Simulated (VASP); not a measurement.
# NaLa (P-6m2) in VASP: notebook

NaLa is run at these levels: LDA, revPBE+D3(BJ), PBE; tasks: single point.

All numbers are computed with VASP 6.6.1; they aren't measurements. Logs are shortened: lines on timing, memory, paths and dates and some standing lists are left out, and cuts for length are marked.

### Step 1. The cell of the first run

Symmetry: P-6m2, No. 187, hexagonal system. The conventional cell has a = 3.677 Å, b = 3.677 Å, c = 6.611 Å, α = 90.00°, β = 90.00°, γ = 120.00°. Within 4.8 Å of La (site symmetry -6m2) lie 6 La at 3.68 Å and 6 Na at 3.93 Å. Na (site symmetry -6m2) has 6 Na at 3.68 Å and 6 La at 3.93 Å within 4.8 Å.

### Step 2. Single point, LDA (volume scaled by 1.06)

The input, INCAR:

```
PREC = Accurate
ENCUT = 520
EDIFF = 1E-6
ISMEAR = 0
SIGMA = 0.05
LREAL = F
LASPH = T
NELM = 80
ALGO = Fast
ISIF = 2
LWAVE = F
LCHARG = F
NBANDS = 16
```

The input, KPOINTS:

```
Automatic mesh
0
Gamma
  9 9 4
```

The input, POSCAR:

```
NaLa
1.0
    3.6769795260      0.0000000000      0.0000000000
   -1.8384897630      3.1843576786      0.0000000000
    0.0000000000      0.0000000000      6.6109472650
La Na
1 1
Direct
    0.0000000000      0.0000000000      0.5000000000
    0.6666666667      0.3333333333      0.0000000000
```

Potentials or basis: VASP PAW LDA potentials, release 64 (La, Na_pv).

The run is started by

```sh
> cat potpaw_LDA.64/La/POTCAR potpaw_LDA.64/Na_pv/POTCAR > POTCAR
> mpirun -np 1 vasp_std > vasp.out
```

OUTCAR:

```text
PREC = Accurate
   ENCUT = 520
   EDIFF = 1E-6
   ISMEAR = 0
   LREAL = F
   LASPH = T
   NELM = 80
   ISIF = 2

 ion  position               nearest neighbor table
   1  0.000  0.000  0.500-
   2  0.667  0.333  0.000-

  LATTYP: Found a hexagonal cell.
 ALAT       =     3.6769795260
 C/A-ratio  =     1.7979287669

  Lattice vectors:

 A1 = (   3.6769795260,   0.0000000000,   0.0000000000)
 A2 = (  -1.8384897630,   3.1843576786,   0.0000000000)
 A3 = (   0.0000000000,   0.0000000000,   6.6109472650)

Analysis of symmetry for initial positions (statically):
=====================================================================
 Subroutine PRICEL returns:
 Original cell was already a primitive cell.

 Routine SETGRP: Setting up the symmetry group for a
 hexagonal supercell.

 Subroutine GETGRP returns: Found 12 space group operations
 (whereof 12 operations were pure point group operations)
 out of a pool of 24 trial point group operations.

The static configuration has the point symmetry D_3h.

Analysis of symmetry for dynamics (positions and initial velocities):
=====================================================================
 Subroutine PRICEL returns:
 Original cell was already a primitive cell.

 Routine SETGRP: Setting up the symmetry group for a
 hexagonal supercell.

 Subroutine GETGRP returns: Found 12 space group operations
 (whereof 12 operations were pure point group operations)
 out of a pool of 24 trial point group operations.

The dynamic configuration has the point symmetry D_3h.

 Subroutine INISYM returns: Found 12 space group operations
 (whereof 12 operations are pure point group operations),
 and found     1 'primitive' translations

----------------------------------------------------------------------------------------

                                     Primitive cell

  volume of cell :      77.4064

  direct lattice vectors                    reciprocal lattice vectors
     3.676979526  0.000000000  0.000000000     0.271962352  0.157017537  0.000000000
    -1.838489763  3.184357679  0.000000000     0.000000000  0.314035074  0.000000000
     0.000000000  0.000000000  6.610947265     0.000000000  0.000000000  0.151264253

  length of vectors
     3.676979526  3.676979526  6.610947265     0.314035074  0.314035074  0.151264253

  position of ions in fractional coordinates (direct lattice)
[... 72 lines left out ...]
   ICHARG =      2    charge: 1-file 2-atom 10-const
   ISPIN  =      1    spin polarized calculation?
   LNONCOLLINEAR =      F non collinear calculations
   LSORBIT =      F    spin-orbit coupling
   LASPH  =      T    aspherical Exc in radial PAW
   ENCUT  =  520.0 eV  38.22 Ry    6.18 a.u.   6.84  6.84 12.29*2*pi/ulx,y,z
   NELM   =     80;   NELMIN=  2; NELMDL= -5     # of ELM steps
   EDIFF  = 0.1E-05   stopping-criterion for ELM
   LREAL  =      F    real-space projection
   EDIFFG = 0.1E-04   stopping-criterion for IOM
   NSW    =      0    number of steps for IOM
   IBRION =     -1    ionic relax: 0-MD 1-quasi-New 2-CG
   NFREE  =      0    steps in history (QN), initial steepest desc. (CG)
   ISIF   =      2    stress and relaxation
   ISYM   =      2    0-nonsym 1-usesym 2-fastsym
   POTIM  = 0.5000    time-step for ionic-motion
   TEBEG  =    0.0;   TEEND  =   0.0 temperature during run
   PSTRESS=    0.0 pullay stress
   NELECT =      18.0000    total number of electrons
   NUPDOWN=      -1.0000    fix difference up-down
   EMIN   =  10.00;   EMAX   =-10.00  energy-range for DOS
   EFERMI =   0.00;   METHOD = LEGACY
   ISMEAR =     0;   SIGMA  =   0.05  broadening in eV -4-tet -1-fermi 0-gaus
   EFERMI_NEDOS =   21; number of points for ismear=-14 and -15
   IALGO  =     68    algorithm
   IMIX   =      4    mixing-type and parameters
     AMIX     =   0.40;   BMIX     =  1.00
     AMIX_MAG =   1.60;   BMIX_MAG =  1.00
  volume/ion in A,a.u.               =      38.70       261.18
  Fermi-wavevector in a.u.,A,eV,Ry     =   1.006715  1.902416 13.789179  1.013476
  Thomas-Fermi vector in A             =   2.139475
   LORBIT       =      0    0 simple, 1 ext, 2 COOP (PROOUT), +10 PAW based schemes
   GGA     = CA    functional components
   LHFCALC =     F    Hartree Fock is set to
   AEXX    =    0.0000 exact exchange contribution
   IVDW    =     0    specifies the selected vdW correction
   LEPSILON=     F    determine dielectric tensor
   LRPA    =     F    only Hartree local field effects (RPA)
 non-spin polarized calculation
 RMM-DIIS sequential band-by-band and
 Gauss-broadening in eV      SIGMA  =   0.05
  energy-cutoff  :      520.00
  volume of cell :       77.41
 maximum number of plane-waves:      2106
 NGX is ok and might be reduce to    28
   NGX = 13   NGY = 13   NGZ = 25

 number of electron      17.9999995 magnetization

 Free energy of the ion-electron system (eV)
  ---------------------------------------------------
  ext. energy  EPLUGINS =         0.00000000
  ---------------------------------------------------
  free energy    TOTEN  =        -6.49905939 eV

  energy without entropy =       -6.49511586  energy(sigma->0) =       -6.49708763

 E-fermi :   3.6014     XC(G=0):  -8.1710

 val. band max:        3.5930560834   @ k =   0.2222   0.2222   0.2500
 cond. band min:       3.6041139388   @ k =   0.3333   0.2222   0.5000
 fundamental gap:      0.0110578554
 Fermi energy:         3.6014085414

 k-point     1 :       0.0000    0.0000    0.0000
  band No.  band energies     occupation
      1     -29.4758      2.00000
      2     -20.8720      2.00000
      3     -20.8720      2.00000
      4     -20.8688      2.00000
      5     -13.2515      2.00000
      6     -12.4946      2.00000
[... 433 lines left out ...]
      3     -20.8951      2.00000
      4     -20.8631      2.00000
      5     -13.3592      2.00000
      6     -13.3579      2.00000
[... 8 lines left out ...]
     15       4.9951      0.00000
     16       5.2259      0.00000

 [... further k-points ...]
[... 5 lines left out ...]
  --------------------------------------------------------------------------------------
  -------------------------------------------------------------------------------------
  Total       -1.4911716     -1.4911716     -1.0722738      0.0000000     -0.0000000      0.0000000
  in kB      -30.8646575    -30.8646574    -22.1942018      0.0000000     -0.0000000      0.0000000
  external PRESSURE =     -27.9745056 kB  Pullay stress =       0.0000000 kB

 VOLUME and BASIS-vectors are now :
 -----------------------------------------------------------------------------
  energy-cutoff  :      520.00
  volume of cell :       77.41
      direct lattice vectors                 reciprocal lattice vectors
     3.676979526  0.000000000  0.000000000     0.271962352  0.157017537  0.000000000
    -1.838489763  3.184357679  0.000000000     0.000000000  0.314035074  0.000000000
     0.000000000  0.000000000  6.610947265     0.000000000  0.000000000  0.151264253

 POSITION                                       TOTAL-FORCE (eV/Angst)
 -----------------------------------------------------------------------------------
      0.00000      0.00000      3.30547         0.000000     -0.000000      0.000000
      1.83849      1.06145      0.00000         0.000000      0.000000      0.000000
 -----------------------------------------------------------------------------------
    total drift:                               -0.000000      0.000000      0.000000

  FREE ENERGIE OF THE ION-ELECTRON SYSTEM (eV)
  ---------------------------------------------------
  free  energy   TOTEN  =        -6.4990593876 eV

  energy  without entropy=       -6.4951158643  energy(sigma->0) =       -6.49708763
```

It took 58 s on 1 thread of AMD EPYC 9R45 (Zen 5), shared host; peak memory 0.17 GiB.

What came out:

```yaml
Free_energy: -6.4991 eV
Pressure: -2.8 GPa
Band_gap_on_the_k_mesh: zero (band 9 reaches 3.87 eV, above the bottom of band 10 at 3.35 eV)
```

Caveat: the cell differs from its parent crystal (volume scaled by 1.06); spin-orbit coupling is left out, which moves the levels of the heavy elements.

### Step 3. Single point, revPBE+D3(BJ), non-collinear spin, zero start, spin-orbit coupling

This run uses another cell than the first one, of 33.11 Å³/atom, 0.856 times its volume.

The input, INCAR:

```
  PREC = Accurate
  ENCUT = 520
  EDIFF = 1E-7
  ISMEAR = 1
  SIGMA = 0.2
  LREAL = False
  LASPH = True
  NELM = 150
  ALGO = Normal
  ISIF = 2
  LWAVE = False
  LCHARG = False
  MAGMOM = 0 0 0 0 0 0
  LORBIT = 11
  LSORBIT = True
  GGA_COMPAT = False
  LORBMOM = True
  LMAXMIX = 6
  GGA = RE
  IVDW = 12
  NBANDS = 30
```

The input, KPOINTS:

```
Automatic mesh
0
Gamma
  7 7 3
```

The input, POSCAR:

```
NaLa
1.0
    3.4861700510      0.0000000000      0.0000000000
   -1.7430850255      3.0191118261      0.0000000000
    0.0000000000      0.0000000000      6.2924582292
La Na
1 1
Direct
    0.0000000000      0.0000000000      0.5000000000
    0.6666666667      0.3333333333      0.0000000000
```

Potentials or basis: VASP PAW PBE potentials, release 64 (La, Na_pv).

The run is started by

```sh
> cat potpaw_PBE.64/La/POTCAR potpaw_PBE.64/Na_pv/POTCAR > POTCAR
> mpirun -np 1 vasp_ncl > vasp.out
```

OUTCAR:

```text
PREC = Accurate
   ENCUT = 520
   EDIFF = 1E-7
   ISMEAR = 1
   LREAL = False
   LASPH = True
   NELM = 150
   ISIF = 2
   LORBIT = 11
   LSORBIT = True
   GGA = RE
   IVDW = 12
 IVDW          = 12

 ion  position               nearest neighbor table
   1  0.000  0.000  0.500-
   2  0.667  0.333  0.000-

  LATTYP: Found a hexagonal cell.
 ALAT       =     3.4861700510
 C/A-ratio  =     1.8049774214

  Lattice vectors:

[... 1091 lines left out ...]
     0.0000000     0.0000000     0.0000000     0.0000000     0.0000000
 l=   3
     0.0000000     0.0000000     0.0000000     0.0000000     0.0000000     0.0000000     0.0000000
     0.0000000     0.0000000     0.0000000     0.0000000     0.0000000     0.0000000     0.0000000
     0.0000000     0.0000000     0.0000000     0.0000000     0.0000000     0.0000000     0.0000000
     0.0000000     0.0000000     0.0000000     0.0000000     0.0000000     0.0000000     0.0000000
     0.0000000     0.0000000     0.0000000     0.0000000     0.0000000     0.0000000     0.0000000
     0.0000000     0.0000000     0.0000000     0.0000000     0.0000000     0.0000000     0.0000000
     0.0000000     0.0000000     0.0000000     0.0000000     0.0000000     0.0000000     0.0000000

 total charge

# of ion       s       p       d       f       tot
--------------------------------------------------
    1        2.053   5.552   0.980   0.077   8.661
    2        0.119   5.975   0.000   0.000   6.094
--------------------------------------------------
tot          2.172  11.527   0.980   0.077  14.755

 magnetization (x)

# of ion       s       p       d       f       tot
--------------------------------------------------
    1        0.000  -0.000   0.000  -0.000  -0.000
    2       -0.000   0.000   0.000   0.000  -0.000
--------------------------------------------------
tot         -0.000  -0.000   0.000  -0.000  -0.000

 magnetization (y)

# of ion       s       p       d       f       tot
--------------------------------------------------
    1       -0.000   0.000   0.000   0.000   0.000
    2       -0.000   0.000   0.000   0.000   0.000
--------------------------------------------------
tot         -0.000   0.000   0.000   0.000   0.000

 magnetization (z)

# of ion       s       p       d       f       tot
--------------------------------------------------
    1        0.000   0.000   0.000   0.000   0.000
    2        0.000   0.000   0.000   0.000   0.000
--------------------------------------------------
tot          0.000   0.000   0.000   0.000   0.000
```

OSZICAR:

```text
N       E                     dE             d eps       ncg     rms          rms(c)
DAV:   1     0.224237103979E+03    0.22424E+03   -0.71883E+03  1456   0.160E+03
DAV:   2     0.290195929555E+02   -0.19522E+03   -0.18825E+03  1806   0.351E+02
DAV:   3    -0.291555025651E+01   -0.31935E+02   -0.31066E+02  2032   0.163E+02
DAV:   4    -0.605688878753E+01   -0.31413E+01   -0.28977E+01  2738   0.437E+01
DAV:   5    -0.639899341972E+01   -0.34210E+00   -0.33701E+00  2736   0.117E+01    0.348E+00
DAV:   6    -0.575436884405E+01    0.64462E+00   -0.16401E+00  2624   0.769E+00    0.169E+00
DAV:   7    -0.572160282483E+01    0.32766E-01   -0.25689E-01  2560   0.401E+00    0.770E-01
DAV:   8    -0.572875542945E+01   -0.71526E-02   -0.77809E-02  2616   0.248E+00    0.404E-01
DAV:   9    -0.573052036361E+01   -0.17649E-02   -0.51618E-03  2608   0.609E-01    0.214E-01
DAV:  10    -0.573084564154E+01   -0.32528E-03   -0.22839E-03  2456   0.433E-01    0.537E-02
DAV:  11    -0.573067047275E+01    0.17517E-03   -0.79254E-04  2384   0.165E-01    0.165E-02
DAV:  12    -0.573067946746E+01   -0.89947E-05   -0.82841E-05  2472   0.971E-02    0.789E-03
DAV:  13    -0.573067669757E+01    0.27699E-05   -0.11907E-05  2792   0.310E-02    0.270E-03
DAV:  14    -0.573067659275E+01    0.10483E-06   -0.10730E-06  2416   0.794E-03    0.185E-03
DAV:  15    -0.573067623803E+01    0.35471E-06   -0.13756E-07  2104   0.371E-03    0.120E-03
DAV:  16    -0.573067607791E+01    0.16012E-06   -0.89798E-08  1768   0.339E-03    0.127E-04
DAV:  17    -0.573067609634E+01   -0.18428E-07   -0.20766E-08  1368   0.286E-03
   1 F= -.67653990E+01 E0= -.67679612E+01  d E =0.768680E-02  mag=    -0.0000     0.0000     0.0000
```

stdout:

```text
POSCAR found type information on POSCAR LaNa
 POSCAR found :  2 types and       2 ions
 scaLAPACK will be used
 -----------------------------------------------------------------------------
|                                                                             |
|                                                                             |
|     You enforced a specific xc type in the INCAR file but a different [...] |
|     I HOPE YOU KNOW WHAT YOU ARE DOING!                                     |
|                                                                             |
 -----------------------------------------------------------------------------

 LDA part: xc-table for (Slater+PW92), standard interpolation
 POSCAR, INCAR and KPOINTS ok, starting setup
 FFT: planning ... GRIDC
 FFT: planning ... GRID_SOFT
 FFT: planning ... GRID
 WAVECAR not read
 entering main loop
```

Wall time 84 s (1 thread of AMD EPYC 9R45 (Zen 5), shared host); peak memory 0.35 GiB.

What came out:

```
Free energy                                           : -6.7654 eV
Pressure                                              : -0.1 GPa
Net moment                                            : 0.00 μB per cell
Valence electrons inside the program's atomic spheres : La 8.66; Na 6.09
Dispersion energy per atom                            : -0.517 eV
```

Moments on the atoms (μB; x, y, z):
```
La  0.00 0.00 0.00
Na  0.00 0.00 0.00
```

Caveat: the PAW data sets were made with another functional, which shifts forces and pressure a little.

(Continued in part 2 of 2.)

The «fundamental gap» in VASP's log is the distance between the sampled levels on either side of the Fermi energy, which even a metal has on a finite mesh.
